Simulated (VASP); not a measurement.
# ZrAl3N4 (Pm-3m) in VASP: a series of runs, part 2 of 2

VASP 6.6.1.

**3. Relaxation of cell and atoms, PBE**

The COD entry that gives the cell may itself be a prediction, so a difference from it is no test against experiment.

This run uses another cell than the first one, of 13.11 Å³/atom, 1.322 times its volume.

File INCAR:

```
SYSTEM = ZrAl3N4
PREC     = Accurate       ! precision mode
ENCUT    = 600            ! plane-wave cutoff, eV
EDIFF    = 1E-6           ! SCF threshold, eV
ISMEAR   = 0              ! smearing method
SIGMA    = 0.1            ! smearing width, eV
LREAL    = .False.        ! projectors in reciprocal space
LASPH    = .True.         ! aspherical terms in the spheres
NELM     = 80             ! most SCF steps
ALGO     = Normal         ! electronic algorithm
ISIF     = 3              ! what is computed and relaxed
LWAVE    = .False.        ! write WAVECAR
LCHARG   = .False.        ! write CHGCAR
GGA      = PE             ! functional
IBRION   = 2              ! ionic algorithm
NSW      = 90             ! ionic steps
EDIFFG   = -0.04          ! ionic threshold
```

File KPOINTS:

```
regular mesh
0
Gamma
  4 4 4
  0 0 0
```

File POSCAR:

```
ZrAl3N4
1.0
    4.7163717700      0.0000000000      0.0000000000
    0.0000000000      4.7163717700      0.0000000000
    0.0000000000      0.0000000000      4.7163717700
Zr Al N
1 3 4
Direct
    0.0000000000      0.0000000000      0.0000000000
    0.5000000000      0.0000000000      0.5000000000
    0.5000000000      0.5000000000      0.0000000000
    0.0000000000      0.5000000000      0.5000000000
    0.0000000000      0.5000000000      0.0000000000
    0.5000000000      0.5000000000      0.5000000000
    0.0000000000      0.0000000000      0.5000000000
    0.5000000000      0.0000000000      0.0000000000
```

Potentials or basis: VASP PAW PBE potentials, release 64 (Zr_sv, Al, N).

The run is started by

```
$ cat potpaw_PBE.64/Zr_sv/POTCAR potpaw_PBE.64/Al/POTCAR potpaw_PBE.64/N/POTCAR > POTCAR
$ mpirun -np 1 vasp_std > vasp.out
```

OUTCAR:

```text
SYSTEM = ZrAl3N4
   PREC = Accurate
   ENCUT = 600
   EDIFF = 1E-6
   ISMEAR = 0
   LREAL = .False.
   LASPH = .True.
   NELM = 80
   ISIF = 3
   GGA = PE
   IBRION = 2
   NSW = 90
   EDIFFG = -0.04

 ion  position               nearest neighbor table
   1  0.000  0.000  0.000-   5 2.36   7 2.36   8 2.36   7 2.36   5 2.36   8 2.36   2 3.33   4 3.33
                             2 3.33   3 3.33   4 3.33   3 3.33   4 3.33   2 3.33   3 3.33   4 3.33
   2  0.500  0.000  0.500-   6 2.36   7 2.36   8 2.36   8 2.36   6 2.36   7 2.36   1 3.33   3 3.33
                             1 3.33   3 3.33   4 3.33   3 3.33   3 3.33   1 3.33   4 3.33   4 3.33
   3  0.500  0.500  0.000-   5 2.36   6 2.36   8 2.36   6 2.36   8 2.36   5 2.36   2 3.33   4 3.33
                             1 3.33   1 3.33   2 3.33   2 3.33   2 3.33   1 3.33   4 3.33   4 3.33
   4  0.000  0.500  0.500-   5 2.36   6 2.36   7 2.36   5 2.36   7 2.36   6 2.36   1 3.33   3 3.33
                             1 3.33   1 3.33   2 3.33   2 3.33   1 3.33   2 3.33   3 3.33   3 3.33
   5  0.000  0.500  0.000-   1 2.36   3 2.36   4 2.36   4 2.36   1 2.36   3 2.36
   6  0.500  0.500  0.500-   2 2.36   3 2.36   4 2.36   3 2.36   2 2.36   4 2.36
   7  0.000  0.000  0.500-   1 2.36   2 2.36   4 2.36   1 2.36   4 2.36   2 2.36
   8  0.500  0.000  0.000-   1 2.36   2 2.36   3 2.36   2 2.36   3 2.36   1 2.36

  LATTYP: Found a simple cubic cell.
 ALAT       =     4.7163717700

  Lattice vectors:

 A1 = (   4.7163717700,   0.0000000000,   0.0000000000)
 A2 = (   0.0000000000,   4.7163717700,   0.0000000000)
 A3 = (   0.0000000000,   0.0000000000,   4.7163717700)

Analysis of symmetry for initial positions (statically):
=====================================================================
 Subroutine PRICEL returns:
 Original cell was already a primitive cell.

 Routine SETGRP: Setting up the symmetry group for a
 simple cubic supercell.

 Subroutine GETGRP returns: Found 48 space group operations
 (whereof 48 operations were pure point group operations)
 out of a pool of 48 trial point group operations.

The static configuration has the point symmetry O_h .

Analysis of symmetry for dynamics (positions and initial velocities):
=====================================================================
 Subroutine PRICEL returns:
 Original cell was already a primitive cell.

 Routine SETGRP: Setting up the symmetry group for a
 simple cubic supercell.

 Subroutine GETGRP returns: Found 48 space group operations
 (whereof 48 operations were pure point group operations)
 out of a pool of 48 trial point group operations.

The dynamic configuration has the point symmetry O_h .

 Subroutine INISYM returns: Found 48 space group operations
 (whereof 48 operations are pure point group operations),
 and found     1 'primitive' translations

----------------------------------------------------------------------------------------

                                     Primitive cell

  volume of cell :     104.9117

  direct lattice vectors                    reciprocal lattice vectors
     4.716371770  0.000000000  0.000000000     0.212027391  0.000000000  0.000000000
     0.000000000  4.716371770  0.000000000     0.000000000  0.212027391  0.000000000
     0.000000000  0.000000000  4.716371770     0.000000000  0.000000000  0.212027391

  length of vectors
     4.716371770  4.716371770  4.716371770     0.212027391  0.212027391  0.212027391

  position of ions in fractional coordinates (direct lattice)
     0.000000000  0.000000000  0.000000000
     0.500000000  0.000000000  0.500000000
     0.500000000  0.500000000  0.000000000
     0.000000000  0.500000000  0.500000000
     0.000000000  0.500000000  0.000000000
     0.500000000  0.500000000  0.500000000
     0.000000000  0.000000000  0.500000000
     0.500000000  0.000000000  0.000000000

  ion indices of the primitive-cell ions
[... 25 lines left out ...]
  Length of vectors
     0.053006848  0.053006848  0.053006848

  Shift w.r.t. Gamma in fractional coordinates (k-lattice)
     0.000000000  0.000000000  0.000000000

 Subroutine IBZKPT returns following result:
 ===========================================

 Found     10 irreducible k-points:

 Following reciprocal coordinates:
            Coordinates               Weight
  0.000000  0.000000  0.000000      1.000000
  0.250000  0.000000  0.000000      6.000000
  0.500000  0.000000  0.000000      3.000000
  0.250000  0.250000  0.000000     12.000000
  0.500000  0.250000  0.000000     12.000000
  0.500000  0.500000  0.000000      3.000000
  0.250000  0.250000  0.250000      8.000000
  0.500000  0.250000  0.250000     12.000000
  0.500000  0.500000  0.250000      6.000000
  0.500000  0.500000  0.500000      1.000000
   k-points           NKPTS =     10   k-points in BZ     NKDIM =     10   number of bands    NBANDS=     25
   number of dos      NEDOS =    301   number of ions     NIONS =      8
   total plane-waves  NPLWV =  64000
   dimension x,y,z NGX =    40 NGY =   40 NGZ =   40
   dimension x,y,z NGXF=    80 NGYF=   80 NGZF=   80
   ions per type =               1   3   4
   NGX,Y,Z   is equivalent  to a cutoff of  14.10, 14.10, 14.10 a.u.
   NGXF,Y,Z  is equivalent  to a cutoff of  28.20, 28.20, 28.20 a.u.
 SYSTEM =  ZrAl3N4
   PREC   = accura    normal or accurate (medium, high low for compatibility)
   ISTART =      0    job   : 0-new  1-cont  2-samecut
   ICHARG =      2    charge: 1-file 2-atom 10-const
   ISPIN  =      1    spin polarized calculation?
   LNONCOLLINEAR =      F non collinear calculations
   LSORBIT =      F    spin-orbit coupling
   LASPH  =      T    aspherical Exc in radial PAW
   ENCUT  =  600.0 eV  44.10 Ry    6.64 a.u.   9.42  9.42  9.42*2*pi/ulx,y,z
   NELM   =     80;   NELMIN=  2; NELMDL= -5     # of ELM steps
   EDIFF  = 0.1E-05   stopping-criterion for ELM
   LREAL  =      F    real-space projection
   EDIFFG = -.4E-01   stopping-criterion for IOM
   NSW    =     90    number of steps for IOM
   IBRION =      2    ionic relax: 0-MD 1-quasi-New 2-CG
   NFREE  =      1    steps in history (QN), initial steepest desc. (CG)
   ISIF   =      3    stress and relaxation
   ISYM   =      2    0-nonsym 1-usesym 2-fastsym
   POTIM  = 0.5000    time-step for ionic-motion
   TEBEG  =    0.0;   TEEND  =   0.0 temperature during run
   PSTRESS=    0.0 pullay stress
   NELECT =      41.0000    total number of electrons
   NUPDOWN=      -1.0000    fix difference up-down
   EMIN   =  10.00;   EMAX   =-10.00  energy-range for DOS
   EFERMI =   0.00;   METHOD = LEGACY
   ISMEAR =     0;   SIGMA  =   0.10  broadening in eV -4-tet -1-fermi 0-gaus
   EFERMI_NEDOS =   21; number of points for ismear=-14 and -15
   IALGO  =     38    algorithm
   IMIX   =      4    mixing-type and parameters
     AMIX     =   0.40;   BMIX     =  1.00
     AMIX_MAG =   1.60;   BMIX_MAG =  1.00
  volume/ion in A,a.u.               =      13.11        88.50
  Fermi-wavevector in a.u.,A,eV,Ry     =   1.196910  2.261832 19.491612  1.432593
  Thomas-Fermi vector in A             =   2.332838
   LORBIT       =      0    0 simple, 1 ext, 2 COOP (PROOUT), +10 PAW based schemes
   GGA     = PE    functional components
   LHFCALC =     F    Hartree Fock is set to
   AEXX    =    0.0000 exact exchange contribution
   IVDW    =     0    specifies the selected vdW correction
   LEPSILON=     F    determine dielectric tensor
   LRPA    =     F    only Hartree local field effects (RPA)
 conjugate gradient relaxation of ions
 non-spin polarized calculation
 Gauss-broadening in eV      SIGMA  =   0.10
  energy-cutoff  :      600.00
  volume of cell :      104.91
 maximum number of plane-waves:      3532
 NGX is ok and might be reduce to    40
   NGX = 19   NGY = 19   NGZ = 19

--------------------------------------- Ionic step        1  -------------------------------------------

 number of electron      41.0000001 magnetization

 Free energy of the ion-electron system (eV)
  ---------------------------------------------------
  ext. energy  EPLUGINS =         0.00000000
  ---------------------------------------------------
  free energy    TOTEN  =       -57.58821759 eV

  energy without entropy =      -57.57307365  energy(sigma->0) =      -57.58064562

 E-fermi :   8.2055     XC(G=0): -10.7469

 val. band max:        8.1553092445   @ k =   0.2500   0.2500   0.0000
 cond. band min:       8.2217928974   @ k =   0.2500   0.0000   0.0000
 fundamental gap:      0.0664836529
 Fermi energy:         8.2054715332

 k-point     1 :       0.0000    0.0000    0.0000
  band No.  band energies     occupation
      1     -42.2818      2.00000
      2     -20.2933      2.00000
      3     -20.2933      2.00000
      4     -20.2933      2.00000
      5      -8.1057      2.00000
      6      -6.5798      2.00000
[... 394 lines left out ...]
--------------------------------------- Ionic step        4  -------------------------------------------

 number of electron      41.0000003 magnetization

 Free energy of the ion-electron system (eV)
  ---------------------------------------------------
  ext. energy  EPLUGINS =         0.00000000
  ---------------------------------------------------
  free energy    TOTEN  =       -60.89143324 eV

  energy without entropy =      -60.86086882  energy(sigma->0) =      -60.87615103

 E-fermi :  12.3985     XC(G=0): -12.0101

 val. band max:       12.3692843155   @ k =   0.2500   0.0000   0.0000
 cond. band min:      12.4046773355   @ k =   0.2500   0.2500   0.0000
 fundamental gap:      0.0353930200
 Fermi energy:        12.3985455659

 k-point     1 :       0.0000    0.0000    0.0000
  band No.  band energies     occupation
      1     -37.3161      2.00000
      2     -15.6930      2.00000
      3     -15.6930      2.00000
      4     -15.6930      2.00000
      5      -6.8528      2.00000
      6      -4.5150      2.00000
[... 304 lines left out ...]
  FREE ENERGIE OF THE ION-ELECTRON SYSTEM (eV)
  ---------------------------------------------------
  free  energy   TOTEN  =       -60.8914332354 eV

  energy  without entropy=      -60.8608688151  energy(sigma->0) =      -60.87615103

 reached required accuracy - stopping structural energy minimisation
```

Run time: 64 s. Hardware: 1 thread of Intel Xeon 6975P-C (Granite Rapids), shared host; peak memory 0.26 GiB.

What came out:

| Property | Result |
| --- | --- |
| Free energy | -60.8914 eV |
| Relaxed volume | 9.90 Å³/atom |
| Relaxed cell | a = 4.294 Å, b = 4.294 Å, c = 4.294 Å, α = 90.00°, β = 90.00°, γ = 90.00° |
| Space group after relaxing (to 0.05 Å) | Pm-3m (No. 221) |
| Energy gained by relaxing | 412.9 meV/atom |
| Ionic steps | 4 |
| Pressure after relaxing | 0.1 GPa |

Step by step:
```csv
step,energy change (eV),largest force (eV/Å),pressure (GPa),volume (Å³)
1,0.0000,0.0000,-32.84,104.91
2,-2.2216,0.0000,38.95,69.16
3,-3.3018,0.0000,-1.12,79.65
4,-3.3032,0.0000,0.10,79.19
```

Final structure:
```cif
data_structure
_symmetry_space_group_name_H-M 'P 1'
_symmetry_Int_Tables_number 1
_cell_length_a 4.2943
_cell_length_b 4.2943
_cell_length_c 4.2943
_cell_angle_alpha 90.000
_cell_angle_beta 90.000
_cell_angle_gamma 90.000
_cell_volume 79.19
loop_
_atom_site_label
_atom_site_type_symbol
_atom_site_fract_x
_atom_site_fract_y
_atom_site_fract_z
_atom_site_occupancy
Zr1 Zr 0.00000 0.00000 0.00000 1
Al1 Al 0.50000 0.00000 0.50000 1
Al2 Al 0.50000 0.50000 0.00000 1
Al3 Al 0.00000 0.50000 0.50000 1
N1 N 0.00000 0.50000 0.00000 1
N2 N 0.50000 0.50000 0.50000 1
N3 N 0.00000 0.00000 0.50000 1
N4 N 0.50000 0.00000 0.00000 1
```

Caveat: the volume moved by over 15 % at a fixed basis, so the end points are rough; the bands computed are all filled at some k points, so no gap is given.

**4. Relaxation of cell and atoms, PBE**

File INCAR:

```
SYSTEM = ZrAl3N4
PREC = Accurate
ENCUT = 600
EDIFF = 1E-7
ISMEAR = 0
SIGMA = 0.1
LREAL = .FALSE.
LASPH = .TRUE.
NELM = 100
ALGO = Normal
ISIF = 3
LWAVE = .FALSE.
LCHARG = .FALSE.
GGA = PE
IBRION = 2
NSW = 100
EDIFFG = -0.01
```

File KPOINTS:

```
regular mesh
0
G
  10 10 10
  0 0 0
```

Edit POSCAR of step 3 so:

```diff
@@ -2,5 +2,5 @@
 1.0
-    4.7163717700      0.0000000000      0.0000000000
-    0.0000000000      4.7163717700      0.0000000000
-    0.0000000000      0.0000000000      4.7163717700
+    4.2975215348      0.0000000000      0.0000000000
+    0.0000000000      4.2975215348      0.0000000000
+    0.0000000000      0.0000000000      4.2975215348
 Zr Al N
```

The run is started by

```
$ cat potpaw_PBE.64/Zr_sv/POTCAR potpaw_PBE.64/Al/POTCAR potpaw_PBE.64/N/POTCAR > POTCAR
$ mpirun -np 1 vasp_std > vasp.out
```

Wall time 2.8 min (1 thread of Intel Xeon 6975P-C (Granite Rapids), shared host); peak memory 0.3 GiB.

Results (log left out):

- Free energy: -61.0598 eV
- Relaxed volume: 9.86 Å³/atom
- Relaxed cell: a = 4.288 Å, b = 4.288 Å, c = 4.288 Å, α = 90.00°, β = 90.00°, γ = 90.00°
- Space group after relaxing (to 0.05 Å): Pm-3m (No. 221)
- Energy gained by relaxing: 0.3 meV/atom
- Ionic steps: 3
- Pressure after relaxing: 0.0 GPa

The path:
| step | energy change (eV) | largest force (eV/Å) | pressure (GPa) | volume (Å³) |
| --- | --- | --- | --- | --- |
| 1 | 0.0000 | 0.0000 | -1.41 | 79.37 |
| 2 | -0.0003 | 0.0000 | 1.32 | 78.37 |
| 3 | -0.0023 | 0.0000 | 0.00 | 78.85 |

Final structure:
```
Zr Al N
1.0
     4.28812    0.00000    0.00000
     0.00000    4.28812    0.00000
     0.00000    0.00000    4.28812
Zr Al N
1 3 4
Direct
  0.00000 0.00000 0.00000
  0.50000 0.00000 0.50000
  0.50000 0.50000 0.00000
  0.00000 0.50000 0.50000
  0.00000 0.50000 0.00000
  0.50000 0.50000 0.50000
  0.00000 0.00000 0.50000
  0.50000 0.00000 0.00000
```

Levels at points of the mesh, in eV from the Fermi level:
```tsv
k point	band 16	band 17	band 18	band 19	band 20	band 21	band 22	band 23	band 24	band 25
(0.00, 0.00, 0.00)	-4.35	-4.35	-2.95	-2.95	-2.95	-1.31	-1.31	-1.31	-0.41	-0.41
(0.50, 0.00, 0.00)	-6.35	-4.97	-4.97	-3.35	-3.35	-0.88	2.13	2.13	2.54	2.59
(0.50, 0.50, 0.00)	-6.61	-4.33	-4.16	-4.16	-3.87	2.24	2.24	2.72	3.71	4.38
(0.50, 0.50, 0.50)	-4.44	-4.44	-4.27	-4.27	-4.27	1.50	2.05	2.05	2.05	3.58
```

Caveat: the bands computed are all filled at some k points, so no gap is given.

**5. Overview**

| task | spin | cell | k mesh | cutoff (eV) | pressure (GPa) | relaxed volume (Å³/atom) |
| --- | --- | --- | --- | --- | --- | --- |
| single point | collinear, ferromagnetic start | a = 4.298 Å, 8 atoms | 4 × 4 × 4 | 520 | 0.0 | - |
| relaxation of cell and atoms | off | relaxed from a = 4.716 Å, 8 atoms | 4 × 4 × 4 | 600 | 0.1 | 9.90 |
| relaxation of cell and atoms | off | relaxed from a = 4.298 Å, 8 atoms | 10 × 10 × 10 | 600 | 0.0 | 9.86 |

Alike in all rows: level PBE; potentials or basis VASP PAW PBE potentials, release 64 (Zr_sv, Al, N); smearing gaussian 0.1 eV.

Caveats: some runs use coarse meshes; the bands computed are all filled at some k points, so no gap is given (some runs); the volume moved by over 15 % at a fixed basis, so the end points are rough (some runs).

Total energies depend on the potentials used, so only differences within one code and one set of settings carry meaning.

Checking the settings:

There is a warning in the output of one of the VASP runs behind these results (ZrAl3N4, PBE, 4×4×4 mesh):

```
Your highest band is occupied at some k-points! Unless you are
performing a calculation for an insulator or semiconductor, without
unoccupied bands, you have included TOO FEW BANDS!! Please increase
the parameter NBANDS in file INCAR to ensure that the highest band
is unoccupied at all k-points. It is always recommended to include
a few unoccupied bands to accelerate the convergence of
molecular-dynamics runs (even for insulators or semiconductors),
since the presence of unoccupied bands improves wavefunction
prediction and helps to suppress 'band-crossings'.
```

With 25 bands the highest one wasn't always empty. A run without an empty band can't tell whether further states should be occupied, and if they should, its results are off.

So the calculation was run again with this line in the INCAR, all else as before:

```
NBANDS = 35
```

The warning no longer appears.

|  | first run | second run |
| --- | --- | --- |
| energy per atom, σ → 0 (eV) | -7.6095 | -7.6124 |
| relaxed volume per atom (Å³) | 9.90 | 9.91 |
| relaxed length of the first cell vector (Å) | 4.294 | 4.296 |

With the change the energy per atom falls by 0.0029 eV. As far as this setting goes, the second run's values are the better ones. But the second run ends far from its input cell, whose plane waves it kept, so it should be relaxed again from there. The other settings and the input cell are as before, and weren't tested.

Both runs used VASP 6.6.1, the later one in a build with local bug fixes that don't change this comparison. The second took 104 s on one core of an Intel Xeon Platinum 8259CL, on a shared host.
